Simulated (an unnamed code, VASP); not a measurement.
# Cross-check of AlAs between VASP and the unnamed code, part 2 of 2

Aim: how closely do two programs agree when they are given the same cell, functional and k mesh? The cell is taken from a series of runs on this material, whose earlier steps may have relaxed, scaled, displaced or heated it; both programs get it as it stands.

VASP 6.6.1 and the unnamed code.

So far: Starting point; the unnamed code: dielectric response, LDA.

## 3. VASP: dielectric response, LDA

Level of this step: LDA; plane waves and PAW (Al, As) (VASP).

The same cell, functional (in two slightly different forms) and mesh now go to VASP, with its own data sets.

Lines of VASP's logs that name or quote its potential files are left out.

File INCAR:

```
SYSTEM = AlAs
PREC = Accurate
ENCUT = 400
EDIFF = 1E-08
NELM = 120
ISMEAR = 0
SIGMA = 0.01
LREAL = .FALSE.
ALGO = Normal
GGA = CA
NBANDS = 10
LORBIT = 11
LWAVE = .FALSE.
LCHARG = .FALSE.
ISIF = 2
LEPSILON = .TRUE.
LASPH = .TRUE.
GGA_COMPAT = .FALSE.
```

File POSCAR:

```
AlAs
1.0
    0.0000000000      2.8304000000      2.8304000000
    2.8304000000      0.0000000000      2.8304000000
    2.8304000000      2.8304000000      0.0000000000
Al As
1 1
Direct
    0.0000000000      0.0000000000      0.0000000000
    0.2500000000      0.2500000000      0.2500000000
```

File KPOINTS:

```
Automatic mesh
0
Gamma
6 6 6
0 0 0
```

The projector-augmented-wave data sets are Al and As (LDA family, release 64).

On the command line:

```sh
$ mpirun -np 1 vasp_std
```

Numbers of over 12 decimals in the logs are rounded to 6 here.

Output:

```text
[banner, memory and clock lines left out]
running    1 mpi-ranks, on    1 nodes
 distrk:  each k-point on    1 cores,    1 groups
 distr:  one band on    1 cores,    1 groups

 POSCAR found type information on POSCAR AlAs
 POSCAR found :  2 types and       2 ions
 LDA part: xc-table for (Slater(with rela. corr.)+CA(PZ))
 , standard interpolation
 POSCAR, INCAR and KPOINTS ok, starting setup
 FFT: planning ... GRIDC
 FFT: planning ... GRID_SOFT
 FFT: planning ... GRID
 WAVECAR not read
 entering main loop
       N       E                     dE             d eps       ncg     rms          rms(c)
DAV:   1     0.124382074119E+02    0.12438E+02   -0.27989E+03   328   0.499E+02
DAV:   2    -0.997430786014E+01   -0.22413E+02   -0.21107E+02   434   0.812E+01
DAV:   3    -0.108151823314E+02   -0.84087E+00   -0.84018E+00   394   0.173E+01
DAV:   4    -0.108208738112E+02   -0.56915E-02   -0.56912E-02   400   0.178E+00
DAV:   5    -0.108209218405E+02   -0.48029E-04   -0.48029E-04   378   0.153E-01    0.337E+00
DAV:   6    -0.105618730534E+02    0.25905E+00   -0.43313E-01   344   0.254E+00    0.190E+00
DAV:   7    -0.105046452537E+02    0.57228E-01   -0.19211E-01   372   0.179E+00    0.667E-01
DAV:   8    -0.105010048936E+02    0.36404E-02   -0.13740E-02   348   0.572E-01    0.935E-02
DAV:   9    -0.105009657241E+02    0.39170E-04   -0.74545E-04   364   0.147E-01    0.434E-02
DAV:  10    -0.105009792703E+02   -0.13546E-04   -0.34266E-05   374   0.323E-02    0.105E-02
DAV:  11    -0.105009804917E+02   -0.12213E-05   -0.25159E-06   384   0.909E-03    0.580E-03
DAV:  12    -0.105009801727E+02    0.31892E-06   -0.15201E-06   350   0.499E-03    0.141E-03
DAV:  13    -0.105009801740E+02   -0.12152E-08   -0.43165E-08   372   0.135E-03
   1 F= -.10500980E+02 E0= -.10500980E+02  d E =-.267378E-29
 Linear response reoptimize wavefunctions to high precision
DAV:   1    -0.105009801721E+02    0.18456E-08   -0.65461E-09   356   0.363E-04
DAV:   2    -0.105009801721E+02   -0.24443E-10   -0.10589E-10   190   0.762E-05
 Linear response G [H, r] |phi>, progress :
  Direction:   1
       N       E                     dE             d eps       ncg     rms
RMM:   1    -0.472234638756E+02   -0.47223E+02    0.13967E+01   800   0.447E+01
RMM:   2    -0.381351609869E+02    0.90883E+01   -0.38219E+00   529   0.116E+01
RMM:   3    -0.381383906414E+02   -0.32297E-02   -0.63605E-02   535   0.154E+00
RMM:   4    -0.381388220460E+02   -0.43140E-03   -0.86766E-04   551   0.233E-01
RMM:   5    -0.381388624202E+02   -0.40374E-04   -0.20657E-05   563   0.391E-02
RMM:   6    -0.381388646679E+02   -0.22477E-05    0.36439E-07   577   0.754E-03
RMM:   7    -0.381388647788E+02   -0.11093E-06    0.54655E-06   583   0.150E-03
RMM:   8    -0.381388648342E+02   -0.55337E-07    0.25725E-05   565   0.388E-04
RMM:   9    -0.381388648699E+02   -0.35742E-07   -0.97553E-06   454   0.160E-04
RMM:  10    -0.381388648831E+02   -0.13144E-07   -0.71582E-06   353   0.120E-04
RMM:  11    -0.381388648920E+02   -0.89572E-08   -0.86883E-06   324   0.118E-04
RMM:  12    -0.381388649184E+02   -0.26344E-07   -0.93866E-06   269   0.118E-04
RMM:  13    -0.381388649117E+02    0.67070E-08   -0.13463E-05   221   0.119E-04
 Linear response G [H, r] |phi>, progress :
  Direction:   2
       N       E                     dE             d eps       ncg     rms
RMM:   1    -0.472610236071E+02   -0.47261E+02   -0.20878E+01   789   0.434E+01
RMM:   2    -0.388740025963E+02    0.83870E+01   -0.29210E+00   530   0.107E+01
RMM:   3    -0.388932235195E+02   -0.19221E-01   -0.47705E-02   537   0.140E+00
RMM:   4    -0.388937226543E+02   -0.49913E-03   -0.69451E-04   554   0.218E-01
RMM:   5    -0.388937617275E+02   -0.39073E-04   -0.16297E-05   563   0.369E-02
RMM:   6    -0.388937639661E+02   -0.22386E-05   -0.40300E-07   579   0.724E-03
RMM:   7    -0.388937641313E+02   -0.16523E-06   -0.15662E-06   575   0.151E-03
RMM:   8    -0.388937641447E+02   -0.13386E-07   -0.48974E-06   559   0.434E-04
RMM:   9    -0.388937640853E+02    0.59365E-07    0.62821E-06   451   0.214E-04
RMM:  10    -0.388937640746E+02    0.10699E-07   -0.89327E-07   358   0.181E-04
RMM:  11    -0.388937640744E+02    0.17297E-09   -0.41906E-06   311   0.178E-04
RMM:  12    -0.388937640741E+02    0.32655E-09   -0.45104E-06   266   0.179E-04
RMM:  13    -0.388937640753E+02   -0.12251E-08   -0.77812E-06   224   0.178E-04
 Linear response G [H, r] |phi>, progress :
  Direction:   3
       N       E                     dE             d eps       ncg     rms
RMM:   1    -0.247943998938E+02   -0.24794E+02    0.19335E+02   748   0.416E+01
RMM:   2    -0.235129746737E+02    0.12814E+01   -0.27601E+00   526   0.953E+00
RMM:   3    -0.235151189671E+02   -0.21443E-02   -0.63959E-02   519   0.135E+00
RMM:   4    -0.235154734782E+02   -0.35451E-03   -0.11090E-03   550   0.212E-01
RMM:   5    -0.235154892280E+02   -0.15750E-04   -0.39833E-05   557   0.357E-02
RMM:   6    -0.235154896910E+02   -0.46292E-06   -0.10654E-06   573   0.727E-03
RMM:   7    -0.235154897231E+02   -0.32133E-07    0.25448E-06   560   0.149E-03
RMM:   8    -0.235154897203E+02    0.27881E-08    0.49399E-06   532   0.403E-04
RMM:   9    -0.235154897021E+02    0.18174E-07   -0.18828E-06   453   0.160E-04
RMM:  10    -0.235154896725E+02    0.29641E-07    0.68332E-07   359   0.114E-04
RMM:  11    -0.235154896717E+02    0.76701E-09    0.52168E-07   310   0.110E-04
[...]
RMM:  13    -0.235154896816E+02    0.18332E-07   -0.77168E-06   216   0.109E-04
 Linear response to external field (no local field effect), progress :
  Direction:   1
       N       E                     dE             d eps       ncg     rms          rms(c)
RMM:   1    -0.167282724274E+01   -0.16728E+01   -0.79188E+00   707   0.365E+00
RMM:   2    -0.172313574848E+01   -0.50309E-01   -0.19324E-02   519   0.664E-01
RMM:   3    -0.172329427662E+01   -0.15853E-03   -0.23570E-04   533   0.730E-02
RMM:   4    -0.172329601074E+01   -0.17341E-05   -0.51672E-06   537   0.108E-02
RMM:   5    -0.172329599600E+01    0.14746E-07   -0.16132E-07   549   0.190E-03
RMM:   6    -0.172329599662E+01   -0.62190E-09   -0.15978E-08   534   0.341E-04
 change of polarisation eV/A/(eV/A) component  1 :     3.447     1.897     0.451
 dielectric tensor                  component  1 :    14.753     7.569     1.798
 Linear response to external field (no local field effect), progress :
  Direction:   2
       N       E                     dE             d eps       ncg     rms          rms(c)
RMM:   1    -0.167969252214E+01   -0.16797E+01   -0.78702E+00   722   0.371E+00
RMM:   2    -0.173842521279E+01   -0.58733E-01   -0.20182E-02   530   0.679E-01
RMM:   3    -0.173857585837E+01   -0.15065E-03   -0.23907E-04   541   0.745E-02
RMM:   4    -0.173857756066E+01   -0.17023E-05   -0.52563E-06   541   0.108E-02
RMM:   5    -0.173857754265E+01    0.18004E-07   -0.16773E-07   553   0.193E-03
RMM:   6    -0.173857754282E+01   -0.16461E-09   -0.13752E-08   529   0.344E-04
 change of polarisation eV/A/(eV/A) component  2 :     1.897     3.477    -0.477
 dielectric tensor                  component  2 :     7.569    14.874    -1.904
 Linear response to external field (no local field effect), progress :
  Direction:   3
       N       E                     dE             d eps       ncg     rms          rms(c)
RMM:   1    -0.726037895808E+00   -0.72604E+00   -0.33968E+00   713   0.255E+00
RMM:   2    -0.770827081440E+00   -0.44789E-01   -0.78827E-03   517   0.440E-01
RMM:   3    -0.770884305550E+00   -0.57224E-04   -0.93786E-05   518   0.511E-02
RMM:   4    -0.770884754803E+00   -0.44925E-06   -0.25418E-06   533   0.774E-03
RMM:   5    -0.770884720694E+00    0.34109E-07   -0.10729E-07   534   0.144E-03
RMM:   6    -0.770884718309E+00    0.23851E-08   -0.21955E-08   522   0.266E-04
 change of polarisation eV/A/(eV/A) component  3 :     0.450    -0.477     1.542
 dielectric tensor                  component  3 :     1.796    -1.904     7.152
 Linear response to external field, progress :
  Direction:   1
       N       E                     dE             d eps       ncg     rms          rms(c)
RMM:   1    -0.136246635114E+01   -0.13625E+01   -0.64247E+00  2052   0.330E+00
RMM:   2    -0.141078545757E+01   -0.48319E-01   -0.15757E-02  1498   0.595E-01    0.158E+00
RMM:   3    -0.135557244371E+01    0.55213E-01   -0.35995E-02  1503   0.827E-01    0.879E-01
RMM:   4    -0.139342427095E+01   -0.37852E-01   -0.37562E-02  1505   0.892E-01    0.147E-01
RMM:   5    -0.140660409619E+01   -0.13180E-01   -0.11260E-03  1525   0.199E-01    0.202E-02
RMM:   6    -0.140729016993E+01   -0.68607E-03   -0.28017E-05  1556   0.315E-02    0.117E-02
RMM:   7    -0.140770447528E+01   -0.41431E-03   -0.22939E-06  1551   0.909E-03    0.914E-04
RMM:   8    -0.140770682812E+01   -0.23528E-05   -0.48980E-08  1643   0.116E-03    0.397E-04
RMM:   9    -0.140770854041E+01   -0.17123E-05   -0.20265E-07  1616   0.352E-04    0.434E-05
RMM:  10    -0.140770960570E+01   -0.10653E-05   -0.67255E-07  1423   0.729E-05    0.147E-05
RMM:  11    -0.140770894720E+01    0.65850E-06   -0.12918E-10   802   0.275E-05    0.322E-06
 change of polarisation eV/A/(eV/A) component  1 :     2.628     0.963     0.372
 dielectric tensor                  component  1 :    11.485     3.843     1.486
 Linear response to external field, progress :
  Direction:   2
       N       E                     dE             d eps       ncg     rms          rms(c)
RMM:   1    -0.135879734880E+01   -0.13588E+01   -0.63880E+00  2052   0.330E+00
RMM:   2    -0.141079409251E+01   -0.51997E-01   -0.15738E-02  1497   0.596E-01    0.158E+00
RMM:   3    -0.135557105560E+01    0.55223E-01   -0.36030E-02  1502   0.827E-01    0.879E-01
RMM:   4    -0.139342182247E+01   -0.37851E-01   -0.37590E-02  1505   0.893E-01    0.147E-01
RMM:   5    -0.140660411078E+01   -0.13182E-01   -0.11263E-03  1525   0.199E-01    0.202E-02
RMM:   6    -0.140728920551E+01   -0.68509E-03   -0.27926E-05  1558   0.314E-02    0.117E-02
RMM:   7    -0.140770376543E+01   -0.41456E-03   -0.22849E-06  1550   0.908E-03    0.915E-04
RMM:   8    -0.140770613666E+01   -0.23712E-05    0.71409E-08  1643   0.116E-03    0.397E-04
RMM:   9    -0.140770782011E+01   -0.16835E-05    0.40525E-07  1609   0.353E-04    0.433E-05
RMM:  10    -0.140770889188E+01   -0.10718E-05    0.37190E-07  1436   0.732E-05    0.147E-05
RMM:  11    -0.140770823295E+01    0.65893E-06   -0.19210E-10   794   0.276E-05    0.323E-06
 change of polarisation eV/A/(eV/A) component  2 :     0.963     2.628     0.357
 dielectric tensor                  component  2 :     3.843    11.485     1.425
 Linear response to external field, progress :
  Direction:   3
       N       E                     dE             d eps       ncg     rms          rms(c)
RMM:   1    -0.136005198542E+01   -0.13601E+01   -0.64006E+00  2052   0.330E+00
RMM:   2    -0.141080285834E+01   -0.50751E-01   -0.15641E-02  1498   0.596E-01    0.158E+00
RMM:   3    -0.135557831072E+01    0.55225E-01   -0.35859E-02  1502   0.827E-01    0.879E-01
RMM:   4    -0.139343649677E+01   -0.37858E-01   -0.37507E-02  1505   0.892E-01    0.146E-01
RMM:   5    -0.140659775053E+01   -0.13161E-01   -0.11272E-03  1525   0.199E-01    0.202E-02
RMM:   6    -0.140729209571E+01   -0.69435E-03   -0.28420E-05  1558   0.316E-02    0.117E-02
RMM:   7    -0.140770372146E+01   -0.41163E-03   -0.23181E-06  1550   0.911E-03    0.909E-04
RMM:   8    -0.140770609111E+01   -0.23697E-05   -0.59903E-08  1642   0.115E-03    0.399E-04
RMM:   9    -0.140770791700E+01   -0.18259E-05   -0.27851E-07  1609   0.350E-04    0.434E-05
RMM:  10    -0.140770894837E+01   -0.10314E-05   -0.59866E-07  1428   0.719E-05    0.145E-05
RMM:  11    -0.140770829983E+01    0.64855E-06    0.38042E-11   782   0.275E-05    0.319E-06
 change of polarisation eV/A/(eV/A) component  3 :     0.746     0.590     2.628
 dielectric tensor                  component  3 :     2.977     2.353    11.485
 Born effective charges drift removed
```

OUTCAR, selected parts (step 3):

```text
ion  position               nearest neighbor table
   1  0.000  0.000  0.000-   2 2.45   2 2.45   2 2.45   2 2.45
   2  0.250  0.250  0.250-   1 2.45   1 2.45   1 2.45   1 2.45

  LATTYP: Found a face centered cubic cell.
 ALAT       =     5.6608000000

 Subroutine GETGRP returns: Found 24 space group operations
 (whereof 24 operations were pure point group operations)

The static configuration has the point symmetry T_d .

 Found     16 irreducible k-points:

   k-points           NKPTS =     16   k-points in BZ     NKDIM =     16   number of bands    NBANDS=     10

   dimension x,y,z NGX =    28 NGY =   28 NGZ =   28
   dimension x,y,z NGXF=    56 NGYF=   56 NGZF=   56

   ENCUT  =  400.0 eV  29.40 Ry    5.42 a.u.   6.53  6.53  6.53*2*pi/ulx,y,z

   NELECT =       8.0000    total number of electrons

 k-points in reciprocal lattice and weights: Automatic mesh
   0.00000000  0.00000000  0.00000000       0.005
   0.16666667  0.00000000  0.00000000       0.037
   0.33333333  0.00000000  0.00000000       0.037
   0.50000000  0.00000000  0.00000000       0.019
   0.16666667  0.16666667  0.00000000       0.028
   0.33333333  0.16666667  0.00000000       0.111
   0.50000000  0.16666667  0.00000000       0.111
  -0.33333333  0.16666667  0.00000000       0.111
  -0.16666667  0.16666667  0.00000000       0.056
[...]
-0.33333333  0.33333333  0.16666667       0.111
  -0.33333333  0.50000000  0.16666667       0.056

 average (electrostatic) potential at core
       1 -74.3821       2 -52.9913

  Total       -0.2565407     -0.2565407     -0.2565407      0.0000000      0.0000000      0.0000000
  in kB       -9.0634461     -9.0634461     -9.0634461      0.0000000      0.0000000      0.0000000
  external PRESSURE =      -9.0634461 kB  Pullay stress =       0.0000000 kB

  energy-cutoff  :      400.00
  volume of cell :       45.35
      direct lattice vectors                 reciprocal lattice vectors
     0.000000000  2.830400000  2.830400000    -0.176653477  0.176653477  0.176653477
     2.830400000  0.000000000  2.830400000     0.176653477 -0.176653477  0.176653477
     2.830400000  2.830400000  0.000000000     0.176653477  0.176653477 -0.176653477

 POSITION                                       TOTAL-FORCE (eV/Angst)
 -----------------------------------------------------------------------------------
      0.00000      0.00000      0.00000         0.000000      0.000000      0.000000
      1.41520      1.41520      1.41520         0.000000      0.000000     -0.000000
 -----------------------------------------------------------------------------------
    total drift:                                0.000000      0.000000      0.000000

 MACROSCOPIC STATIC DIELECTRIC TENSOR (including local field effects in DFT)
 ------------------------------------------------------
          11.484893     0.000000     0.000000
          -0.000000    11.484893     0.000000
           0.000000     0.000000    11.484893
 ------------------------------------------------------

 PIEZOELECTRIC TENSOR (including local field effects)  for field in x, y, z        (C/m^2)
          XX          YY          ZZ          XY          YZ          ZX
  --------------------------------------------------------------------------------
  x    -0.00000     0.00000     0.00000    -0.00000    -0.69265    -0.00000
  y     0.00000     0.00000     0.00000    -0.00000    -0.00000    -0.69265
  z     0.00000     0.00000     0.00000    -0.69265    -0.00000     0.00000

 BORN EFFECTIVE CHARGES (including local field effects) (in |e|, cummulative output)
 ---------------------------------------------------------------------------------
 ion    1
    1     2.25837     0.00000     0.00000
    2     0.00000     2.25837     0.00000
    3     0.00000     0.00000     2.25837
 ion    2
    1    -2.25837    -0.00000    -0.00000
    2    -0.00000    -2.25837     0.00000
    3     0.00000     0.00000    -2.25837
```

## 4. Comparison

Known differences besides the potentials themselves: the two LDA forms differ slightly; fixed occupations in the unnamed code, narrow Gaussian smearing in VASP; VASP's response is taken on the typed mesh, the unnamed code refines its own for the field response alone; the data sets hold 18 valence electrons in the unnamed code (on its default PAW (the set named soft_2) files) and 8 in VASP; the cutoff is 420 eV in the unnamed code and 400 eV in VASP; VASP's log shows a relativistic correction to its local exchange, the unnamed code's none. Total energies have different zeros and are not compared.

Compared:

```tsv
quantity	unnamed code	VASP	difference
ε∞ xx	9.55	11.48	-16.88 %
ε∞ yy	9.55	11.48	-16.88 %
ε∞ zz	9.55	11.48	-16.88 %
```

## 5. Summary of results

```
difference in ε∞ xx (dielectric response, LDA) : -17 %
```

**Reading.** The difference in ε∞ xx is -17 % (dielectric response, LDA), beyond the 5 % picked in this series as the mark of a large difference. The data sets hold unlike numbers of valence electrons (18 in the unnamed code and 8 in VASP), so part of the differences may come from the potentials. What causes the difference of the dielectric response, LDA pair stays open here. How closely two codes agree says nothing of how well the functional describes the real material.

## A fault in the set-up: too coarse a k mesh for the dielectric tensor

The dielectric tensor of VASP's dielectric run in step 3 comes from a 6×6×6 mesh. It converges far more slowly with the k mesh than the energy does, because the transitions with the least energy weigh most and often lie in a small part of the zone. VASP doesn't warn of that, so only denser meshes can show it.

The rerun has a denser mesh. Changes to INCAR:

```diff
+KPAR = 4
```

KPOINTS:

```
Automatic mesh
0
Gamma
18 18 18
0 0 0
```

KPAR shares the k points among the ranks. The runs of the test:

| run | k mesh | ε∞ xx | Born charge xx of the first Al (e) | Born charge xx of the first As (e) |
| --- | --- | --- | --- | --- |
| first run | 6×6×6 | 11.485 | 2.258 | -2.258 |
| the same again | 6×6×6 | 11.485 | 2.258 | -2.258 |
| test | 9×9×9 | 9.864 | 2.150 | -2.150 |
| test | 12×12×12 | 9.594 | 2.137 | -2.137 |
| rerun | 18×18×18 | 9.534 | 2.136 | -2.136 |

The last step of the series changes these results by at most 0.060 in ε∞ and 0.002 e, which is about how well the rerun is converged in this setting. The first run was on 1 MPI rank of AMD EPYC 9R45 (Zen 5), shared host. The new runs used another build of VASP 6.6.1, on 4 MPI ranks of AMD EPYC (Zen 3) in a virtual machine, shared host.

ε∞ xx goes from 11.485 to 9.534 (-17.0 %), the Born charge xx of the first Al goes from 2.258 to 2.136 e (-5.4 %) and the Born charge xx of the first As goes from -2.258 to -2.136 e (-5.4 %). These values supersede the first ones. Other numbers and conclusions above still rest on the first settings, and may be off too.

Beside the unnamed code, whose run is unchanged and keeps its own mesh (differences are the unnamed code less VASP):

| quantity | unnamed code | VASP, first | VASP, rerun | difference, first | difference, rerun |
| --- | --- | --- | --- | --- | --- |
| ε∞ xx | 9.546 | 11.485 | 9.534 | -1.939 | +0.012 |

The rerun lies closer to the unnamed code, so VASP's set-up was at least part of the first difference there.

[Lines on the potential files, build, host, timing and source positions are cut from VASP's logs without a mark.]

[Logs are printed without paths, hosts, clocks, repeated set-up lines and the standing remarks that a program may print on its own settings, such as how far it seeks lower states.]

[Hosts, paths, dates, database ids (printed as entryN), source tags and the programs' standing remarks are cut or masked in the printed files.]

[VASP runs that did not converge can be left out without a line of their own.]
